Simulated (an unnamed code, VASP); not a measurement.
## ZnH2: VASP beside the unnamed code

Wanted: the spread between two codes on one cell, functional and k mesh. The cell is generated by rule, not measured, and may not be a known phase. The cell is taken from a series of VASP runs on this material, whose earlier steps may have relaxed, scaled or displaced it; both programs get it as it stands. Valence electrons are named where the data sets of a main pair hold unlike numbers.

Program: the unnamed code. Level of theory: plane waves, with VASP 6.6.1 beside it; PBEsol and PBEsol, spin-orbit coupling. Results are calculated unless marked as measured.

The structure was built from a prototype and need not be the compound's stable phase.

## Step 1: Set-up

Symmetry: P-3m1, No. 164, trigonal system. The conventional cell has a = 3.026 Å, b = 3.026 Å, c = 5.371 Å, α = 90.00°, β = 90.00°, γ = 120.00°. Zn has 6 H at 1.95 Å nearest. Nearest to H lie 3 Zn at 1.95 Å. Farther neighbours are not listed.

## Step 2: unnamed code: single point, PBEsol

The unnamed code runs on its default PAW (the set named soft_2) files.

A single point takes one fixed geometry, so differences don't come from the geometry; what else differs is listed under the comparison.

File input.yaml:

```yaml
crystal:
  lattice:
    - [3.026417123, 0.0, 0.0]
    - [-1.513208562, 2.620954111, 0.0]
    - [0.0, 0.0, 5.37106]
  atoms:
    - { symbol: Zn, position: [0.0, 0.0, 0.0] }
    - { symbol: H, position: [0.333333333, 0.666666667, 0.1599022524] }
    - { symbol: H, position: [0.666666667, 0.333333333, 0.8400977476] }
hamiltonian:
  xc: pbesol
  pseudopotentials: { kind: paw }
kpoints:
  mp_grid: { grid: [10, 10, 6] }
scf:
  occupations: { method: gaussian, width: 0.02 }
  n_extra_bands: 4
output:
  forces: true
  stress: true
  eigenvalues: true
```

Run with:

```
$ dft run input.yaml --threads 2 --pin off --max-ram 4608MiB --backend cpu --events-out ev --progress --plain --runs-dir out
```

Numbers of over 12 decimals in the logs are rounded to 6 here.

Output:

```text
scf.n_extra_bands = 4 over 7 filled bands (N_el = 14.0): the run solves 11 bands
Engine: dft, x86_64-unknown-linux-gnu
Pseudopotentials: kind: paw
Pseudopotential: Zn, paw, valence charge 12, recommended cutoff 420 eV (normal), Zn.paw
Pseudopotential: H, paw, valence charge 1, recommended cutoff 420 eV (normal), H.paw
Functional definition: PBEsol
  exchange = pbesol_x
  correlation = pbesol_c
Crystal: 3 atoms, lattice volume = 42.604 Å³
Basis set: ecut = 420 eV, 821 PW (Γ), exchange–correlation on 48×48×72 points (8 copies of the dense FFT grid, shifted against one another)
Bands: 11, of which v1, the nominal top of the filled ones, is band 7 counted from 1 (6 counted from 0)
Symmetry: 12 space group operations
Space group: P-3m1 (ITA 164), of the structure as read, at distance tolerance 3.5e-5 Å
k-points: 72 of 600
Non-local potential: Zn, projectors of the file, l = 0: 2, l = 1: 2, l = 2: 3, l = 3: 1
Non-local potential: H, projectors of the file, l = 0: 2, l = 1: 1
PAW form: soft (Blöchl's): semilocal exchange-correlation on the pseudo side does not see the compensation charge
PAW frozen core: Zn, regenerated for the run's functional, and the local potential with it (the file was generated under x = pbe(κ = 0.804, μ = 0.219515), c = pbe(β = 0.066725))
PAW one-centre angular grid: Zn, 590 points (default); XC on 64 Gauss nodes
PAW one-centre angular grid: H, 110 points (default); XC on 64 Gauss nodes
Initial density: superposition of atomic densities (neutral atoms: chi_scale 0, normalization atom), corrected by the library's trained network
Initial wavefunctions: pseudopotential atomic-orbital guess
Functional: x = pbesol(κ = 0.804, μ = 0.123457), c = pbesol(β = 0.046)
SCF iter   1: F=—  HF=-3311.110942 eV  |F-HF|=—  |Δ(HF+E_count)|=         —  Δρ=7.85e-3  dr2=1.46e-2  ethr=1.77e-3  ⟨swp⟩=5.7  Hψ=4881  notcnv=0
preconditioner: auto → none  [insulator: Δε(μ)=1.592 eV  Ē_g=12.283 eV  σ=0.020 eV  W_gap=1.00  n_scr=2 (ndim 8)  ℏωp=21.3 eV  f_vac=0.282  D(μ)=0.00/eV (n_scr^D=0)  ε∞_Penn≈4.0]
SCF iter   2: F=—  HF=-3311.107080 eV  |F-HF|=—  |Δ(HF+E_count)|=   3.86e-3  Δρ=2.15e-3  dr2=1.48e-3  ethr=1.04e-4  ⟨swp⟩=2.2  Hψ=2072  notcnv=0
SCF iter   3: F=—  HF=-3311.106713 eV  |F-HF|=—  |Δ(HF+E_count)|=   3.66e-4  Δρ=1.70e-3  dr2=6.52e-4  ethr=1.06e-5  ⟨swp⟩=2.0  Hψ=1579  notcnv=0
SCF iter   4: F=—  HF=-3311.106511 eV  |F-HF|=—  |Δ(HF+E_count)|=   2.03e-4  Δρ=1.43e-4  dr2=6.94e-6  ethr=4.66e-6  ⟨swp⟩=2.0  Hψ=1506  notcnv=0
SCF iter   5: F=—  HF=-3311.106528 eV  |F-HF|=—  |Δ(HF+E_count)|=   1.71e-5  Δρ=1.35e-5  dr2=9.35e-8  ethr=4.95e-8  ⟨swp⟩=2.6  Hψ=1293  notcnv=0
SCF iter   6: F=-3311.106528 eV  HF=-3311.106528 eV  |F-HF|=4.44e-9  |Δ(HF+E_count)|=   1.68e-7  Δρ=2.50e-6  dr2=3.57e-9  ethr=6.68e-10  ⟨swp⟩=2.9  Hψ=3049  notcnv=0
SCF 1 converged in 6 iterations: F = -3311.106528 eV  dr2 = 3.57e-9
  greatest PAW one-centre occupation: 0.985 electrons in one spin orbital (limit 2), on the Zn atom at site 0 (counted from 0), in its partial waves of l = 2
SCF converged after 6 iterations
Free energy (F): -3311.106528 eV
Harris-Foulkes:  -3311.106528 eV  (|F-HF|=4.44e-9)
Internal energy: -3311.106528 eV  (E = F + TS)
E sigma→0 (E₀):  -3311.106528 eV
Fermi energy:    1.327854 eV
--- Per-component energies (eV) ---
  E_band       = -63.052081
  E_kinetic    = 154.380879
  E_local      = -2498.214922  (includes V_loc(G=0)·N_el)
  E_nonlocal   = 618.816212
  E_hartree    = 1066.947586
  E_xc         = -151.011415
  E_vxc        = -72.483034  (∫ρ·V_xc dr)
  E_paw        = -1793.003498  (= ΣΔE_a)
  E_vpaw       = -399.444363  (= ΣTr[D̂ρ^β])
  E_aug_tail   = -0.002427  (compensation charges beyond the density's cutoff)
  E_ewald      = -709.816298
  E_core_change = 0.797355  (= ΣΔE_core)
  E_smearing   = -0.000000  (= −TS)
  E_closure    = 0.000000  (closes the sum)
  Σ components = -3311.106528   (vs F -3311.106528, Δ=0.00e0)
--- Forces (eV/Å), atoms counted from 1 ---
  atom   1  Zn     0.00000000     0.00000000     0.00000000
  atom   2  H      0.00000000    -0.00000000    -0.01275140
  atom   3  H     -0.00000000     0.00000000     0.01275140
  max |Σ_I F_I| component: 5.78e-19 eV/Å
--- Stress (GPa, compression-positive) ---
      -10.080651       0.000000       0.000000
        0.000000     -10.080651       0.000000
        0.000000       0.000000      -0.223629
  P = ⅓ Tr σ = -6.7950 GPa (-67.950 kbar)
--- Band table (eV; the first three rows and the last of 72) ---
  k-point 0: bands = [... 3 lower, -5.1587, -5.1026, -5.1026, -1.6292, 5.3212, 11.1973, 13.0279, 14.8200]
  k-point 1: bands = [... 3 lower, -5.1483, -5.1027, -5.1027, -1.7589, 5.7416, 11.0613, 12.9996, 14.8357]
  k-point 2: bands = [... 3 lower, -5.1258, -5.1027, -5.1027, -2.0022, 6.7885, 10.4909, 12.9244, 14.2439]
  k-point 71: bands = [... 3 lower, -5.2385, -5.1192, -1.6240, -0.1577, 2.2681, 5.9237, 7.6166, 7.8090]
```

Elapsed: 1.1 s, on 2 threads of Intel Xeon 6975P-C (Granite Rapids), shared host; peak memory 0.35 GiB; 1.8 s of CPU time.

The run ends at a pressure of -6.79 GPa, with forces up to 0.013 eV/Å.

## Step 3: VASP: single point, PBEsol

The same cell, functional, mesh and smearing now go to VASP, with its own data sets.

Lines of VASP's logs that name or quote its potential files are left out.

File INCAR:

```
SYSTEM = ZnH2
PREC = Accurate
ENCUT = 400
EDIFF = 1E-08
NELM = 100
ISMEAR = 0
SIGMA = 0.02
LREAL = .FALSE.
ALGO = Normal
GGA = PS
NBANDS = 13
LORBIT = 11
LWAVE = .FALSE.
LCHARG = .FALSE.
KPAR = 4
```

File POSCAR:

```
ZnH2
1.0
    3.0264171230      0.0000000000      0.0000000000
   -1.5132085620      2.6209541110      0.0000000000
    0.0000000000      0.0000000000      5.3710600000
Zn H
1 2
Direct
    0.0000000000      0.0000000000      0.0000000000
    0.3333333330      0.6666666670      0.1599022524
    0.6666666670      0.3333333330      0.8400977476
```

File KPOINTS:

```
Automatic mesh
0
Gamma
10 10 6
0 0 0
```

File KPOINTS_OPT:

```
points round the band edges
26
Reciprocal
  0.2318840600   0.2318840600   0.0000000000 1
  0.3333333300   0.3333333300   0.0000000000 1
  0.2280307060   0.2338107370   0.0000000000 1
  0.2357374140   0.2299573830   0.0000000000 1
  0.2318840600   0.2285469576   0.0000000000 1
  0.2318840600   0.2352211624   0.0000000000 1
  0.2318840600   0.2318840600  -0.0068386460 1
  0.2318840600   0.2318840600   0.0068386460 1
  0.2174339827   0.2391090987   0.0000000000 1
  0.2463341373   0.2246590213   0.0000000000 1
  0.2318840600   0.2193699259   0.0000000000 1
  0.2318840600   0.2443981941   0.0000000000 1
  0.2318840600   0.2318840600  -0.0256449225 1
  0.2318840600   0.2318840600   0.0256449225 1
  0.3294799760   0.3352600070   0.0000000000 1
  0.3371866840   0.3314066530   0.0000000000 1
  0.3333333300   0.3299962276   0.0000000000 1
  0.3333333300   0.3366704324   0.0000000000 1
  0.3333333300   0.3333333300  -0.0068386460 1
  0.3333333300   0.3333333300   0.0068386460 1
  0.3188832527   0.3405583687   0.0000000000 1
  0.3477834073   0.3261082913   0.0000000000 1
  0.3333333300   0.3208191959   0.0000000000 1
  0.3333333300   0.3458474641   0.0000000000 1
  0.3333333300   0.3333333300  -0.0256449225 1
  0.3333333300   0.3333333300   0.0256449225 1
```

Potentials, in the order of the species: Zn and H (PBE family, release 64).

Run with:

```
$ mpirun -np 4 vasp_std
```

Output:

```text
[banner, memory and clock lines left out]
running    4 mpi-ranks, on    1 nodes
 distrk:  each k-point on    1 cores,    4 groups
 distr:  one band on    1 cores,    1 groups

 POSCAR found type information on POSCAR ZnH
 POSCAR found :  2 types and       3 ions
|                                                                             |
|               ----> ADVICE to this user running VASP <----                  |
|                                                                             |
|     You enforced a specific xc type in the INCAR file but a different       |
|     [... a line on the potential file left out ...]
|     I HOPE YOU KNOW WHAT YOU ARE DOING!                                     |
|                                                                             |

 LDA part: xc-table for (Slater+PW92), standard interpolation
 POSCAR, INCAR and KPOINTS ok, starting setup
 FFT: planning ... GRIDC
 FFT: planning ... GRID_SOFT
 FFT: planning ... GRID
 WAVECAR not read
 entering main loop
       N       E                     dE             d eps       ncg     rms          rms(c)
DAV:   1     0.444062865230E+02    0.44406E+02   -0.59749E+03  1880   0.100E+03
DAV:   2    -0.519061452183E+01   -0.49597E+02   -0.47197E+02  2037   0.195E+02
DAV:   3    -0.760839313951E+01   -0.24178E+01   -0.24115E+01  2227   0.459E+01
DAV:   4    -0.762271742966E+01   -0.14324E-01   -0.14324E-01  2027   0.403E+00
DAV:   5    -0.762274667787E+01   -0.29248E-04   -0.29248E-04  2247   0.153E-01    0.506E+00
DAV:   6    -0.716509263837E+01    0.45765E+00   -0.10917E+00  2314   0.278E+01    0.368E+00
DAV:   7    -0.708455903213E+01    0.80534E-01   -0.22235E-01  2047   0.444E+00    0.120E+00
DAV:   8    -0.707809466242E+01    0.64644E-02   -0.23225E-02  2317   0.149E+00    0.281E-01
DAV:   9    -0.707865437082E+01   -0.55971E-03   -0.21723E-03  2027   0.429E-01    0.401E-02
DAV:  10    -0.707867559070E+01   -0.21220E-04   -0.22927E-04  2270   0.295E-01    0.153E-02
DAV:  11    -0.707870989155E+01   -0.34301E-04   -0.49451E-05  2022   0.975E-02    0.923E-03
DAV:  12    -0.707870973403E+01    0.15752E-06   -0.41087E-06  2187   0.370E-02    0.251E-03
DAV:  13    -0.707871020970E+01   -0.47567E-06   -0.96355E-07  2052   0.130E-02    0.314E-04
DAV:  14    -0.707871023380E+01   -0.24098E-07   -0.16758E-07  2202   0.414E-03    0.642E-04
DAV:  15    -0.707871026052E+01   -0.26715E-07   -0.13305E-08  1904   0.195E-03    0.332E-04
DAV:  16    -0.707871025819E+01    0.23304E-08   -0.16584E-09  1066   0.803E-04
   1 F= -.70787103E+01 E0= -.70787103E+01  d E =-.521248E-11
 Start KPOINTS_OPT (optional k-point list driver)
k-point batch [1-26\26]
       N       E                     dE             ncg
DAV:   1    -0.651038044816E+03   -0.14469E+05      676
DAV:   2    -0.193728599836E+04   -0.12862E+04      746
DAV:   3    -0.200226367190E+04   -0.64978E+02      756
DAV:   4    -0.200265297232E+04   -0.38930E+00      786
DAV:   5    -0.200265375218E+04   -0.77986E-03      816
DAV:   6    -0.200265375576E+04   -0.35788E-05      761
DAV:   7    -0.200265375578E+04   -0.22545E-07      626
DAV:   8    -0.200265375578E+04   -0.11396E-08      503
```

Parts of OUTCAR (step 3):

```text
ion  position               nearest neighbor table
   1  0.000  0.000  0.000-   2 1.95   3 1.95   3 1.95   2 1.95   3 1.95   2 1.95
   2  0.333  0.667  0.160-   1 1.95   1 1.95   1 1.95
   3  0.667  0.333  0.840-   1 1.95   1 1.95   1 1.95

  LATTYP: Found a hexagonal cell.
 ALAT       =     3.0264171230
 C/A-ratio  =     1.7747256183

 Subroutine GETGRP returns: Found 12 space group operations
 (whereof 12 operations were pure point group operations)

The static configuration has the point symmetry D_3d.

 Found     72 irreducible k-points:

   k-points           NKPTS =     72   k-points in BZ     NKDIM =     72   number of bands    NBANDS=     13

   dimension x,y,z NGX =    20 NGY =   20 NGZ =   36
   dimension x,y,z NGXF=    40 NGYF=   40 NGZF=   72

   ENCUT  =  400.0 eV  29.40 Ry    5.42 a.u.   4.94  4.94  8.76*2*pi/ulx,y,z

   NELECT =      14.0000    total number of electrons

 k-points in reciprocal lattice and weights: Automatic mesh
   0.00000000  0.00000000  0.00000000       0.002
   0.10000000 -0.00000000  0.00000000       0.010
   0.20000000 -0.00000000  0.00000000       0.010
   0.30000000  0.00000000  0.00000000       0.010
   0.40000000  0.00000000  0.00000000       0.010
   0.50000000  0.00000000  0.00000000       0.005
   0.10000000  0.10000000  0.00000000       0.010
   0.20000000  0.10000000  0.00000000       0.020
   0.30000000  0.10000000  0.00000000       0.020
[...]
0.40000000  0.20000000  0.50000000       0.010
   0.30000000  0.30000000  0.50000000       0.010

 average (electrostatic) potential at core
       1 -40.4359       2 -36.7569       3 -36.7569

 E-fermi :  -2.3599

 k-point     1 :       0.0000    0.0000    0.0000
  band No.  band energies     occupation
    ...
      3      -8.2733      2.00000
      4      -8.0931      2.00000
      5      -8.0353      2.00000
      6      -8.0353      2.00000
      7      -4.5675      2.00000
      8       2.3773      0.00000
      9       8.3173      0.00000
     10      10.0915      0.00000
     11      11.8813      0.00000
     12      11.8813      0.00000
    ...

 k-point     2 :       0.1000   -0.0000    0.0000
  band No.  band energies     occupation
    ...
      3      -8.2365      2.00000
      4      -8.0964      2.00000
      5      -8.0733      2.00000
      6      -8.0409      2.00000
      7      -4.3000      2.00000
      8       2.5803      0.00000
      9       7.4282      0.00000
     10       8.6097      0.00000
     11      10.7583      0.00000
     12      11.6618      0.00000
    ...

 k-point     3 :       0.2000   -0.0000    0.0000
  band No.  band energies     occupation
    ...
      3      -8.1956      2.00000
      4      -8.1425      2.00000
      5      -8.0518      2.00000
      6      -8.0123      2.00000
      7      -3.6088      2.00000
      8       3.1886      0.00000
      9       4.6997      0.00000
     10       7.1662      0.00000
     11       9.1954      0.00000
     12      11.2239      0.00000
    ...

  Total       -2.8027783     -2.8027783     -0.1965648      0.0000000     -0.0000000      0.0000000
  in kB     -105.4025516   -105.4025516     -7.3921066      0.0000000     -0.0000000      0.0000000
  external PRESSURE =     -72.7324033 kB  Pullay stress =       0.0000000 kB

  energy-cutoff  :      400.00
  volume of cell :       42.60
      direct lattice vectors                 reciprocal lattice vectors
     3.026417123  0.000000000  0.000000000     0.330423719  0.190770223  0.000000000
    -1.513208562  2.620954111  0.000000000     0.000000000  0.381540446  0.000000000
     0.000000000  0.000000000  5.371060000     0.000000000  0.000000000  0.186182988

 POSITION                                       TOTAL-FORCE (eV/Angst)
 -----------------------------------------------------------------------------------
      0.00000      0.00000      0.00000        -0.000000      0.000000      0.000000
     -0.00000      1.74730      0.85884         0.000000      0.000000     -0.001324
      1.51321      0.87365      4.51222        -0.000000     -0.000000      0.001324
 -----------------------------------------------------------------------------------
    total drift:                               -0.000000     -0.000000     -0.000000

  FREE ENERGIE OF THE ION-ELECTRON SYSTEM (eV)
  ---------------------------------------------------
  free  energy   TOTEN  =        -7.0787102582 eV

  energy  without entropy=       -7.0787102582  energy(sigma->0) =       -7.07871026

 total charge
# of ion       s       p       d       tot
------------------------------------------
    1        0.483   0.389   9.781  10.653
    2        0.492   0.007   0.000   0.499
    3        0.492   0.007   0.000   0.499
--------------------------------------------------
tot          1.467   0.403   9.781  11.651

[... 3 further parts left out ...]
```

The gap is read at the computed k points alone, so it is an upper bound if they miss the band edges. The PAW data sets were made with PBE, which is usual practice but a small mismatch for other functionals.

## Step 4: Side by side

Known differences besides the potentials themselves: the cutoff is 420 eV in the unnamed code and 400 eV in VASP; the unnamed code makes its cores anew for this functional, VASP keeps those of its PBE data sets; VASP leaves aspherical gradient terms in its spheres out (LASPH is not set), the unnamed code keeps them. Total energies have different zeros and are not compared.

The two programs side by side:

| quantity | unnamed code | VASP | difference |
| --- | --- | --- | --- |
| pressure (GPa) | -6.79 | -7.27 | +0.48 |
| pressure without the unnamed code's Pulay correction (GPa) | -6.93 | -7.27 | +0.34 |
| gap as sampled (VASP's with further points off the mesh) (eV) | 1.660 | 1.223 | +0.437 |

The largest component of a force difference here is 11 meV/Å. The unnamed code's pressure holds a Pulay correction of 0.14 GPa; VASP's holds none.

## Step 5: What the set-up changes

Further runs change the set-up of one program: the unnamed code's method, potentials or start, or VASP's data sets, cutoff or form of LDA. The table gives the unnamed code less VASP for each quantity, since a change that brings one quantity closer may part another.

| run | r.m.s. force difference (meV/Å) | pressure (GPa) | gap as sampled (VASP's with further points off the mesh) (eV) | pressure without the unnamed code's Pulay correction (GPa) |
| --- | --- | --- | --- | --- |
| as above | 5.4 | 0.48 | 0.44 | 0.34 |
| cores kept as stored | 5.5 | 0.47 | 0.43 | 0.34 |
| unnamed code's all-electron LAPW method | 5.8 | 0.46 | 0.44 |  |
| unnamed code's larger PAW set (cutoff 1000 eV) | 5.7 | 0.46 | 0.44 |  |
| norm-conserving potentials (cutoff 1143 eV) | 7.0 | 0.43 | 0.44 |  |

Wall times of the further runs, in the table's order: the unnamed code 1.1 s, the unnamed code 5.9 s, the unnamed code 2.9 s and the unnamed code 2.4 s, on 2 threads of Intel Xeon 6975P-C (Granite Rapids), shared host.

## Rerun: two gaps read on unlike k points

Besides its 10×10×6 mesh, VASP's effective-mass run in step 3 was given 26 more k points in KPOINTS_OPT, and its gap of 1.223 eV was read over all of them. It found its valence top at (0.232, 0.229, 0) and its conduction bottom at (0.333, 0.333, 0), off the mesh. The unnamed code's gap is read on the mesh alone, so a comparison of the two mixes the programs' difference with one of sampling.

Below, "first run" is VASP's effective-mass run in step 3. The rerun leaves KPOINTS_OPT out, so that both programs see the same points.

Started by `mpirun -np 4 vasp_std`, the last run ends with:

```text
DAV:  14    -0.707871023369E+01   -0.24105E-07   -0.16758E-07  2202   0.414E-03    0.642E-04
DAV:  15    -0.707871026045E+01   -0.26755E-07   -0.13305E-08  1904   0.195E-03    0.332E-04
DAV:  16    -0.707871025808E+01    0.23674E-08   -0.16586E-09  1066   0.803E-04
   1 F= -.70787103E+01 E0= -.70787103E+01  d E =-.521248E-11
```

The runs side by side:

| run | k mesh | extra k points | gap (eV) |
| --- | --- | --- | --- |
| first run | 10×10×6 | 26 | 1.223 |
| the same again | 10×10×6 | 26 | 1.223 |
| rerun | 10×10×6 | 0 | 1.653 |

The first run was on 4 MPI ranks of AMD EPYC 7R43 (Zen 3), shared host. The later ones used another build of VASP 6.6.1, on AMD EPYC (Zen 3) in virtual machines on shared hosts.

On the mesh alone VASP's gap is 1.653 eV. The first run's 1.223 eV is the better estimate of the gap itself, since it saw more of the zone, but only the rerun's can be set beside the unnamed code's (differences are the unnamed code less VASP):

| gap (eV) | unnamed code | VASP, first | VASP, rerun | difference, first | difference, rerun |
| --- | --- | --- | --- | --- | --- |
| PBEsol effective-mass run (step 3), the unnamed code on PAW | 1.660 | 1.223 | 1.653 | +0.437 | +0.007 |

For this pair, the last column replaces the difference in the gap given above, and any verdict drawn from it. Differences of the unnamed code's other runs from the same VASP gap shift by the same amount.

(Continued in part 2 of 2.)

[Lines on the potential files, build, host, timing and source positions are cut from VASP's logs without a mark.]

[Logs are printed without paths, hosts, clocks, repeated set-up lines and the standing remarks that a program may print on its own settings, such as how far it seeks lower states.]

[Hosts, paths, dates, database ids (printed as entryN), source tags and the programs' standing remarks are cut or masked in the printed files.]

[VASP runs that did not converge can be left out without a line of their own.]
